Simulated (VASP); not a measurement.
# AgBr: GW band gap, scheme by scheme

AgBr, Fm-3m (no. 225), 2 atoms in the cell. PBE, GW; PAW potentials Ag_GW, Br_GW (PBE set).

| GW scheme | Iterations | Frequency points | Quasiparticle gap on the mesh (eV) | Gap of the starting point on the mesh (eV) | Quasiparticle gap at the zone centre (eV) | Starting gap at the zone centre (eV) | Correction of the gap between the band edges on the mesh (eV) | Time (s) |
|---|---|---|---|---|---|---|---|---|
| G0W0 low-scaling | 1 | 12 | 1.84 | 0.64 | 3.60 | 2.58 | 1.20 | 504 |
| G0W0 | 1 | 48 | 1.90 | 0.64 | 3.68 | 2.58 | 1.26 | 58 |
| evGW | 4 | 48 | 2.56 | 0.64 | 4.33 | 2.58 | 1.91 | 210 |
| QSGW | 5 | 48 | 2.86 | 0.64 | 4.66 | 2.58 | 2.22 | 508 |

Limits: band edges that lie off the 4 × 4 × 4 mesh are missed; row 3: the gap still moves by 0.05 eV in the last iteration; row 4: the gap still moves by 0.03 eV in the last iteration.

## Input of the first row

INCAR.step1:
```
SYSTEM = AgBr
PREC     = Accurate       ! precision mode
ENCUT    = 300            ! plane-wave cutoff, eV
ISMEAR   = 0              ! smearing method
SIGMA    = 0.05           ! smearing width, eV
LASPH    = .True.         ! aspherical terms in the spheres
LREAL    = .False.        ! projectors in reciprocal space
GGA      = PE             ! functional
ALGO     = Normal         ! electronic algorithm
EDIFF    = 1E-8           ! SCF threshold, eV
NELM     = 150            ! most SCF steps
LWAVE    = .True.         ! write WAVECAR
LCHARG   = .False.        ! write CHGCAR
KPAR     = 4             
```

INCAR.step2, as INCAR.step1 but for:
```
- ALGO = Normal
- NELM = 150
+ ALGO = Exact
+ NELM = 1
+ ISTART = 1
+ NBANDS = 224
+ LOPTICS = .True.
```

INCAR.step3:
```
SYSTEM = AgBr
PREC     = Accurate       ! precision mode
ENCUT    = 300            ! plane-wave cutoff, eV
ISMEAR   = 0              ! smearing method
SIGMA    = 0.05           ! smearing width, eV
LASPH    = .True.         ! aspherical terms in the spheres
LREAL    = .False.        ! projectors in reciprocal space
GGA      = PE             ! functional
ALGO     = G0W0R          ! electronic algorithm
NBANDS   = 224            ! bands
NBANDSGW = 13           
ENCUTGW  = 160            ! cutoff of the response function
NOMEGA   = 12             ! frequency points
PRECFOCK = Fast         
ISTART   = 1            
LWAVE    = .False.        ! write WAVECAR
LCHARG   = .False.        ! write CHGCAR
MAXMEM   = 1800         
LFOCKSTD = .True.        
```

KPOINTS:
```
k-points
0
Gamma
  4 4 4
```

POSCAR:
```
AgBr
1.0
    0.0000000000      2.8701500000      2.8701500000
    2.8701500000      0.0000000000      2.8701500000
    2.8701500000      2.8701500000      0.0000000000
Ag Br
1 1
Direct
    0.0000000000      0.0000000000      0.0000000000
    0.5000000000      0.5000000000      0.5000000000
```

Commands (each step's output is kept before the next begins):
```
cat potpaw_PBE.64/Ag_GW/POTCAR potpaw_PBE.64/Br_GW/POTCAR > POTCAR
cp INCAR.step1 INCAR
mpirun -np 4 vasp_std > vasp.out
cp INCAR.step2 INCAR
mpirun -np 4 vasp_std > vasp.out
cp INCAR.step3 INCAR
mpirun -np 4 vasp_std > vasp.out
```

Changes of the last row against the first:
```
(step 3)
- ALGO = G0W0R
- NBANDSGW = 13
- NOMEGA = 12
- MAXMEM = 1800
- LFOCKSTD = True
+ ALGO = QPGW
+ NBANDSGW = 19
+ NOMEGA = 48
+ NELMGW = 5
+ LOPTICS = True
+ LPEAD = True
+ KPAR = 4
```

VASP 6.6.1 took 504 s on 4 cores (Intel Xeon Platinum 8488C (Sapphire Rapids)), a shared host.

A second look at the settings:

There is a warning in the output of some of the VASP runs behind these results:

```
Automatic setting of frequency mesh for GW failed. Frequency mesh
properly not suitable for determining QP energies. Consider
increasing number of kpoints.
```

The frequency grid is too coarse. The warning speaks of k-points, but it appears when OMEGAMAX/NOMEGA is more than about half the Kohn–Sham gap, and a denser frequency grid ends it on the same k mesh.

The runs in the next table were repeated with the change shown and all else as before, and then once more to test whether that is enough. The warning no longer appears. No other runs are compared here.

| run | change | quantity | first run | second run | third run |
| --- | --- | --- | --- | --- | --- |
| AgBr, PBE, 4×4×4 mesh, ALGO EVGW, NBANDSGW 19, NELMGW 4 | NOMEGA 48 → 112, OMEGAMAX default → 30, then NOMEGA 208 | quasiparticle gap (eV) | 2.56 | 2.55 | 2.53 |
| AgBr, PBE, 4×4×4 mesh, ALGO EVGW0, NBANDSGW 13, NELMGW 1 | NOMEGA 48 → 112, OMEGAMAX default → 30, then NOMEGA 208 | quasiparticle gap (eV) | 1.90 | 1.90 | 1.88 |
| AgBr, PBE, 4×4×4 mesh, ALGO QPGW, NBANDSGW 19, NELMGW 5, LPEAD .TRUE. | NOMEGA 48 → 112, OMEGAMAX default → 30, then NOMEGA 208 | quasiparticle gap (eV) | 2.86 | 2.86 | 2.85 |

The first change moves the values by up to 0.01 eV, and the next by up to 0.02 eV, which is a guide to the uncertainty that this setting still leaves. The k mesh, the bands and the response cutoff are unchanged, so this says nothing about their convergence.

All runs used VASP 6.6.1, the later ones in a build with local bug fixes that don't change this comparison. The second runs took 178 s to 29 min each on one core of an Intel Xeon, on a shared host.
